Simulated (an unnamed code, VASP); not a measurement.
# WO3: VASP beside the unnamed code, part 2 of 3

Aim: how closely do two programs agree when they are given the same cell, functional and k mesh? The cell is taken from a series of runs on this material, whose earlier steps may have relaxed, scaled, displaced or heated it; both programs get it as it stands.

VASP 6.6.1 and the unnamed code.

So far: The structure; the unnamed code: zone-centre phonons, PBEsol.

## (3) VASP: zone-centre phonons, PBEsol

Level of this step: PBEsol, no spin polarisation; plane waves and PAW (W, O) (VASP).

The same cell, functional and mesh now go to VASP, with its own data sets.

Lines of VASP's logs that name or quote its potential files are left out.

INCAR reads:

```
SYSTEM = WO3
PREC = Accurate
ENCUT = 600
EDIFF = 1E-08
NELM = 120
ISMEAR = 0
SIGMA = 0.01
LREAL = .FALSE.
ALGO = Normal
GGA = PS
NBANDS = 18
LASPH = .TRUE.
LORBIT = 11
LWAVE = .FALSE.
LCHARG = .FALSE.
ISIF = 2
IBRION = 8
LEPSILON = .TRUE.
GGA_COMPAT = .FALSE.
EFERMI = MIDGAP
KPAR = 2
```

POSCAR reads:

```
WO3
1.0
    3.7961877890      0.0000000000      0.0000000000
    0.0000000000      3.7961877890      0.0000000000
    0.0000000000      0.0000000000      3.7961877890
W O
1 3
Direct
    0.0000000000      0.0000000000      0.0000000000
    0.0000000000      0.0000000000      0.5000000000
    0.0000000000      0.5000000000      0.0000000000
    0.5000000000      0.0000000000      0.0000000000
```

KPOINTS reads:

```
Automatic mesh
0
Gamma
8 8 8
0 0 0
```

PAW data sets: W and O (PBE family, release 64).

The run is started by

```console
mpirun -np 2 vasp_std
```

The program printed:

```text
[banner, memory and clock lines left out]
running    2 mpi-ranks, on    1 nodes
 distrk:  each k-point on    1 cores,    2 groups
 distr:  one band on    1 cores,    1 groups

 POSCAR found type information on POSCAR W O
 POSCAR found :  2 types and       4 ions
|                                                                             |
|               ----> ADVICE to this user running VASP <----                  |
|                                                                             |
|     You enforced a specific xc type in the INCAR file but a different       |
|     [... a line on the potential file left out ...]
|     I HOPE YOU KNOW WHAT YOU ARE DOING!                                     |
|                                                                             |

 LDA part: xc-table for (Slater+PW92), standard interpolation
 POSCAR, INCAR and KPOINTS ok, starting setup
 FFT: planning ... GRIDC
 FFT: planning ... GRID_SOFT
 FFT: planning ... GRID
 WAVECAR not read
 entering main loop
       N       E                     dE             d eps       ncg     rms          rms(c)
DAV:   1     0.150372795842E+03    0.15037E+03   -0.13864E+04  1268   0.137E+03
DAV:   2    -0.368329305093E+02   -0.18721E+03   -0.18296E+03  1664   0.334E+02
DAV:   3    -0.466820408086E+02   -0.98491E+01   -0.92348E+01  1508   0.738E+01
DAV:   4    -0.467727575825E+02   -0.90717E-01   -0.90660E-01  1526   0.780E+00
DAV:   5    -0.467734296636E+02   -0.67208E-03   -0.67201E-03  1482   0.658E-01    0.540E+01
DAV:   6    -0.384121011815E+02    0.83613E+01   -0.39934E+01  1588   0.425E+01    0.140E+01
DAV:   7    -0.380944710808E+02    0.31763E+00   -0.44581E+00  1492   0.164E+01    0.161E+01
DAV:   8    -0.380264179073E+02    0.68053E-01   -0.14941E+00  1642   0.858E+00    0.765E+00
DAV:   9    -0.378764171104E+02    0.15000E+00   -0.30138E-01  1634   0.403E+00    0.171E+00
DAV:  10    -0.378711310572E+02    0.52861E-02   -0.12316E-02  1394   0.823E-01    0.402E-01
DAV:  11    -0.378695079117E+02    0.16231E-02   -0.34395E-03  1656   0.404E-01    0.930E-02
DAV:  12    -0.378694531319E+02    0.54780E-04   -0.68052E-04  1560   0.186E-01    0.666E-02
DAV:  13    -0.378694699674E+02   -0.16836E-04   -0.14252E-05  1366   0.398E-02    0.384E-02
DAV:  14    -0.378694789746E+02   -0.90072E-05   -0.10951E-05  1330   0.213E-02    0.129E-02
DAV:  15    -0.378694793272E+02   -0.35260E-06   -0.76596E-07  1498   0.716E-03    0.157E-03
DAV:  16    -0.378694793430E+02   -0.15797E-07   -0.51391E-08  1348   0.199E-03    0.143E-03
DAV:  17    -0.378694793599E+02   -0.16865E-07   -0.63477E-09   898   0.629E-04    0.847E-05
DAV:  18    -0.378694793591E+02    0.73760E-09   -0.66593E-10   822   0.240E-04
   1 F= -.37869479E+02 E0= -.37869479E+02  d E =0.000000E+00
 Linear response reoptimize wavefunctions to high precision
DAV:   1    -0.378694793586E+02    0.49954E-09   -0.15715E-10   838   0.101E-04
DAV:   2    -0.378694793586E+02    0.13642E-11   -0.13104E-11   718   0.329E-05
 Linear response G [H, r] |phi>, progress :
  Direction:   1
       N       E                     dE             d eps       ncg     rms
RMM:   1    -0.751629832221E+02   -0.75163E+02    0.19474E+02  2491   0.937E+01
RMM:   2    -0.773413375542E+02   -0.21784E+01   -0.52201E+00  2019   0.185E+01
RMM:   3    -0.774716790814E+02   -0.13034E+00   -0.11824E-01  2024   0.196E+00
RMM:   4    -0.774740849601E+02   -0.24059E-02   -0.35382E-03  2093   0.321E-01
RMM:   5    -0.774741643854E+02   -0.79425E-04   -0.14022E-04  2098   0.510E-02
RMM:   6    -0.774741658414E+02   -0.14560E-05   -0.16190E-05  2083   0.909E-03
RMM:   7    -0.774741658747E+02   -0.33288E-07   -0.10695E-05  1958   0.235E-03
RMM:   8    -0.774741657841E+02    0.90590E-07   -0.98140E-06  1685   0.117E-03
RMM:   9    -0.774741658418E+02   -0.57732E-07   -0.15602E-05  1358   0.961E-04
RMM:  10    -0.774741658516E+02   -0.97441E-08   -0.99396E-06  1254   0.927E-04
RMM:  11    -0.774741659113E+02   -0.59772E-07   -0.19241E-05  1162   0.924E-04
RMM:  12    -0.774741658349E+02    0.76394E-07   -0.56891E-05  1117   0.924E-04
 Linear response G [H, r] |phi>, progress :
  Direction:   2
       N       E                     dE             d eps       ncg     rms
RMM:   1    -0.976529766417E+02   -0.97653E+02    0.14818E+01  2741   0.943E+01
RMM:   2    -0.964718771048E+02    0.11811E+01   -0.52243E+00  1980   0.216E+01
RMM:   3    -0.966247992358E+02   -0.15292E+00   -0.12533E-01  1975   0.210E+00
RMM:   4    -0.966284657367E+02   -0.36665E-02   -0.42464E-03  2066   0.360E-01
RMM:   5    -0.966285795536E+02   -0.11382E-03   -0.22787E-04  2093   0.551E-02
RMM:   6    -0.966285743709E+02    0.51827E-05   -0.24722E-05  2104   0.987E-03
RMM:   7    -0.966285731003E+02    0.12707E-05   -0.45571E-06  2046   0.247E-03
RMM:   8    -0.966285727512E+02    0.34905E-06    0.37252E-06  1778   0.119E-03
[...]
RMM:   2    -0.245191296732E+01   -0.34360E-01   -0.46649E-02  1952   0.119E+00
RMM:   3    -0.245300341765E+01   -0.10905E-02   -0.13486E-03  1933   0.128E-01
RMM:   4    -0.245304390033E+01   -0.40483E-04   -0.49584E-05  1958   0.230E-02
RMM:   5    -0.245304491400E+01   -0.10137E-05   -0.20705E-06  1921   0.406E-03
RMM:   6    -0.245304496951E+01   -0.55515E-07   -0.10643E-07  1581   0.859E-04
RMM:   7    -0.245304497127E+01   -0.17626E-08   -0.10285E-08  1204   0.186E-04
[...]
RMM:  13    -0.155237530094E+01    0.54780E-06    0.25169E-09  1896   0.818E-05    0.417E-06
 change of polarisation eV/A/(eV/A) component  2 :    -0.305     3.006    -0.463
 dielectric tensor                  component  2 :    -1.010    10.944    -1.532
 Linear response to external field, progress :
  Direction:   3
       N       E                     dE             d eps       ncg     rms          rms(c)
RMM:   1    -0.150657845466E+01   -0.15066E+01   -0.10665E+01  5043   0.527E+00
RMM:   2    -0.153328003466E+01   -0.26702E-01   -0.32157E-02  4201   0.957E-01    0.126E+00
RMM:   3    -0.151777258388E+01    0.15507E-01   -0.21768E-02  4294   0.861E-01    0.743E-01
RMM:   4    -0.154317073485E+01   -0.25398E-01   -0.22872E-02  4231   0.912E-01    0.147E-01
RMM:   5    -0.155041990976E+01   -0.72492E-02   -0.62197E-04  4058   0.163E-01    0.403E-02
RMM:   6    -0.155175002639E+01   -0.13301E-02   -0.25899E-05  4345   0.489E-02    0.156E-02
RMM:   7    -0.155213866151E+01   -0.38864E-03   -0.65662E-06  4161   0.186E-02    0.260E-03
RMM:   8    -0.155232603055E+01   -0.18737E-03   -0.47946E-07  4446   0.490E-03    0.151E-03
RMM:   9    -0.155236438491E+01   -0.38354E-04   -0.40218E-07  4292   0.165E-03    0.870E-04
RMM:  10    -0.155237787109E+01   -0.13486E-04   -0.46553E-08  4258   0.164E-03    0.197E-04
RMM:  11    -0.155237607346E+01    0.17976E-05    0.54998E-08  4380   0.402E-04    0.714E-05
RMM:  12    -0.155237660656E+01   -0.53311E-06    0.14071E-08  3461   0.155E-04    0.172E-05
RMM:  13    -0.155237605741E+01    0.54916E-06   -0.40864E-10  1891   0.819E-05    0.416E-06
 change of polarisation eV/A/(eV/A) component  3 :    -0.246    -0.523     3.006
 dielectric tensor                  component  3 :    -0.814    -1.728    10.944
 Linear response DOF=           3
 Linear response progress:
  Degree of freedom:   1/  3
       N       E                     dE             d eps       ncg     rms          rms(c)
RMM:   1    -0.118080802165E+00   -0.11808E+00   -0.10574E-01  5830   0.225E+00
RMM:   2    -0.111191880632E+00    0.68889E-02   -0.43488E-03  4112   0.534E-01    0.218E-01
RMM:   3    -0.110110264596E+00    0.10816E-02   -0.39919E-04  4134   0.129E-01    0.125E-01
RMM:   4    -0.109768857566E+00    0.34141E-03   -0.54847E-04  4064   0.147E-01    0.202E-02
RMM:   5    -0.109846252733E+00   -0.77395E-04   -0.58778E-08  4278   0.166E-02    0.613E-03
RMM:   6    -0.109871093877E+00   -0.24841E-04   -0.45619E-06  4387   0.522E-03    0.750E-04
RMM:   7    -0.109866869873E+00    0.42240E-05    0.40736E-08  4380   0.102E-03    0.578E-04
RMM:   8    -0.109864355610E+00    0.25143E-05    0.41622E-08  4358   0.765E-04    0.932E-05
RMM:   9    -0.109864324109E+00    0.31501E-07   -0.36092E-08  4423   0.161E-04    0.373E-05
RMM:  10    -0.109864347081E+00   -0.22972E-07    0.90226E-09  4574   0.724E-05    0.154E-05
RMM:  11    -0.109864364820E+00   -0.17738E-07    0.19978E-08  4521   0.407E-05    0.934E-06
RMM:  12    -0.109864358551E+00    0.62688E-08    0.18272E-08  4332   0.337E-05    0.958E-07
 first order change of Fermi-energy   0.57847E-02
 force on displaced ion       1 direction 1 :   9.996  -0.000  -0.000
 Born effective charge ion    1 direction 1 :  14.264   0.000   0.000
 Linear response progress:
  Degree of freedom:   2/  3
       N       E                     dE             d eps       ncg     rms          rms(c)
RMM:   1    -0.369799678219E+00   -0.36980E+00    0.21202E-01  8329   0.335E+00
RMM:   2    -0.364803209991E+00    0.49965E-02   -0.70031E-03  6813   0.445E-01    0.110E-01
RMM:   3    -0.366046985444E+00   -0.12438E-02   -0.50761E-04  6445   0.123E-01    0.547E-02
RMM:   4    -0.367368376005E+00   -0.13214E-02   -0.25952E-04  6318   0.961E-02    0.135E-02
RMM:   5    -0.367446237802E+00   -0.77862E-04   -0.13854E-05  7133   0.211E-02    0.298E-03
RMM:   6    -0.367412490601E+00    0.33747E-04   -0.47106E-07  6947   0.478E-03    0.625E-04
RMM:   7    -0.367417684517E+00   -0.51939E-05   -0.94582E-08  7302   0.105E-03    0.212E-04
RMM:   8    -0.367418660045E+00   -0.97553E-06   -0.20963E-09  7237   0.330E-04    0.809E-05
RMM:   9    -0.367417573779E+00    0.10863E-05   -0.21805E-08  6931   0.162E-04    0.427E-05
RMM:  10    -0.367418054743E+00   -0.48096E-06   -0.27013E-08  6982   0.880E-05    0.792E-06
RMM:  11    -0.367418070176E+00   -0.15433E-07    0.92177E-09  7768   0.336E-05    0.442E-06
RMM:  12    -0.367418056334E+00    0.13842E-07   -0.10084E-07  7206   0.299E-05    0.166E-06
RMM:  13    -0.367418045750E+00    0.10584E-07    0.18278E-08  6529   0.240E-05    0.668E-07
RMM:  14    -0.367418046008E+00   -0.25840E-09   -0.21157E-08  4966   0.232E-05    0.640E-08
 first order change of Fermi-energy  -0.32484E-03
 force on displaced ion       2 direction 1 :  -3.914   0.000   0.000
 Born effective charge ion    2 direction 1 :  -1.945   0.000   0.000
 Linear response progress:
  Degree of freedom:   3/  3
       N       E                     dE             d eps       ncg     rms          rms(c)
RMM:   1    -0.380477493525E+00   -0.38048E+00    0.35298E-01  5064   0.358E+00
RMM:   2    -0.377935156572E+00    0.25423E-02   -0.63237E-03  4025   0.579E-01    0.258E-01
RMM:   3    -0.379095238185E+00   -0.11601E-02   -0.18452E-03  3854   0.243E-01    0.142E-01
RMM:   4    -0.381468430774E+00   -0.23732E-02   -0.15696E-03  4113   0.210E-01    0.376E-02
RMM:   5    -0.381470142315E+00   -0.17115E-05   -0.43007E-05  4138   0.436E-02    0.613E-03
RMM:   6    -0.381537252692E+00   -0.67110E-04   -0.41884E-06  4472   0.751E-03    0.237E-03
RMM:   7    -0.381552255102E+00   -0.15002E-04    0.46299E-07  4396   0.225E-03    0.120E-03
RMM:   8    -0.381548119399E+00    0.41357E-05   -0.10181E-07  4340   0.130E-03    0.136E-04
RMM:   9    -0.381548813122E+00   -0.69372E-06   -0.14926E-08  4305   0.255E-04    0.511E-05
RMM:  10    -0.381548635741E+00    0.17738E-06   -0.67952E-09  4431   0.121E-04    0.230E-05
RMM:  11    -0.381548674481E+00   -0.38739E-07   -0.58303E-09  4484   0.506E-05    0.163E-05
RMM:  12    -0.381548757360E+00   -0.82879E-07    0.24071E-09  4495   0.515E-05    0.257E-06
RMM:  13    -0.381548745754E+00    0.11606E-07   -0.23627E-08  4370   0.361E-05    0.631E-07
RMM:  14    -0.381548753916E+00   -0.81620E-08   -0.29366E-08  3408   0.330E-05    0.158E-07
 first order change of Fermi-energy   0.79731E-03
 force on displaced ion       2 direction 3 :  -0.000  -0.000 -12.411
 Born effective charge ion    2 direction 3 :   0.000   0.000 -10.424
 Born effective charges drift removed
 Linear response finished
```

## Rerun: too coarse a k mesh for the dielectric tensor

The dielectric tensor of VASP's phonon run in step 3 comes from a 8×8×8 mesh. It converges far more slowly with the k mesh than the energy does, because the transitions with the least energy weigh most and often lie in a small part of the zone. VASP doesn't warn of that, so only denser meshes can show it.

The rerun has a denser mesh (without the modes, to save time). Changes to INCAR:

```diff
-IBRION = 8
-KPAR = 2
+KPAR = 8
```

KPOINTS:

```
Automatic mesh
0
Gamma
24 24 24
0 0 0
```

KPAR shares the k points among the ranks. The runs of the test:

| run | k mesh | ε∞ xx |
| --- | --- | --- |
| first run | 8×8×8 | 10.944 |
| the same again | 8×8×8 | 10.944 |
| test | 12×12×12 | 10.079 |
| test | 16×16×16 | 9.962 |
| rerun | 24×24×24 | 9.941 |

The last step of the series changes these results by at most 0.021 in ε∞, which is about how well the rerun is converged in this setting. The first run was on 2 MPI ranks of AMD EPYC 9R45 (Zen 5), shared host. The new runs used another build of VASP 6.6.1, on 8 MPI ranks of AMD EPYC (Zen 3) in a virtual machine, shared host.

ε∞ xx goes from 10.944 to 9.941 (-9.2 %). These values supersede the first ones. Other numbers and conclusions above still rest on the first settings, and may be off too.

(Part 2 of 3 ends here.)

[Lines on the potential files, build, host, timing and source positions are cut from VASP's logs without a mark.]

[Logs are printed without paths, hosts, clocks, repeated set-up lines and the standing remarks that a program may print on its own settings, such as how far it seeks lower states.]

[Hosts, paths, dates, database ids (printed as entryN), source tags and the programs' standing remarks are cut or masked in the printed files.]

[VASP runs that did not converge can be left out without a line of their own.]
